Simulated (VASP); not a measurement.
Runs of VASP 6.6.1 on MgC2. The structure is that of space group P4_2/mnm (No. 136), or close to it. The cells are those of the table. 

| level | potentials or basis | cell | k mesh | cutoff (eV) | smearing | second run | gap on the mesh (eV) | pressure (GPa) | largest force (eV/Å) |
| --- | --- | --- | --- | --- | --- | --- | --- | --- | --- |
| r2SCAN | VASP PAW PBE potentials, release 64 (Mg, C) | a = 3.951, b = 3.951, c = 4.987 Å, 6 atoms | 5 × 5 × 4 | 520 | gaussian 0.05 eV | - | 2.55 | -5.4 | 6.11 |
| LDA | VASP PAW LDA potentials, release 64 (Mg, C) | a = 3.662, b = 3.662, c = 4.367 Å, 6 atoms | 5 × 5 × 5 | 520 | fermi-dirac 0.05 eV | - | 1.28 | 29.9 | (c) |
| LDA | VASP PAW LDA potentials, release 64 (Mg, C) | a = 3.792, b = 3.792, c = 4.617 Å, 6 atoms | 5 × 5 × 5 | 520 | fermi-dirac 0.05 eV | - | 1.93 | 9.7 | 0.11 |
| PBE | VASP PAW PBE potentials, release 64 (Mg_sv, C) | a = 3.951, b = 3.951, c = 4.788 Å, 6 atoms | 5 × 5 × 5 | 600 | fermi-dirac 0.05 eV | valence_matched | 2.44 | (a) | 0.11 |
| revPBE+D4 | VASP PAW PBE potentials, release 64 (Mg, C) | a = 3.870, b = 3.870, c = 4.885 Å, 6 atoms | 7 × 7 × 6 | 520 | gaussian 0.01 eV | - | 2.54 | (b) | 2.29 |

Alike in all rows: task single point; no spin polarisation.

Problem. Estimate the missing entries.

Solution. (a) 2.3; (b) 15.1; (c) 0.10.

Caveats: the PAW data sets were made with another functional, which shifts forces and pressure a little (some runs); the cutoff is under 1.25 times the usual one of these potentials, so pressure, stress and relaxed cells hold a basis-set (Pulay) error (some runs).

A k mesh can miss the band edges.

The runs don't all hold the same shells in valence.

Checking the settings:

There is a fault in the input of one of the VASP runs behind these results (MgC2, PBE, 5×5×5 mesh, Mg_sv). ENCUT = 600 eV leaves little margin over the default cutoff (ENMAX) of the Mg_sv potential. An incomplete basis shows most in the stress, where it acts as a false pressure (Pulay stress), and so also in a relaxed cell. The usual choice for stresses is about 1.3 times the largest ENMAX.

The run was repeated with this line in the INCAR, all else as before:

```
ENCUT = 650
```

|  | first run | second run |
| --- | --- | --- |
| pressure (GPa) | 2.26 | 2.06 |
| gap on the k mesh (eV) | 2.44 | 2.44 |
| largest force on an atom (eV/Å) | 0.107 | 0.107 |

Here the changes are small in absolute terms, which could only be known by checking.

Both runs used VASP 6.6.1, the later one in a build with local bug fixes that don't change this comparison. The second took 36 s on one core of an Intel Xeon Platinum 8375C, on a shared host.

Command line of the runs:

```sh
mpirun -np 1 vasp_std > vasp.out
```
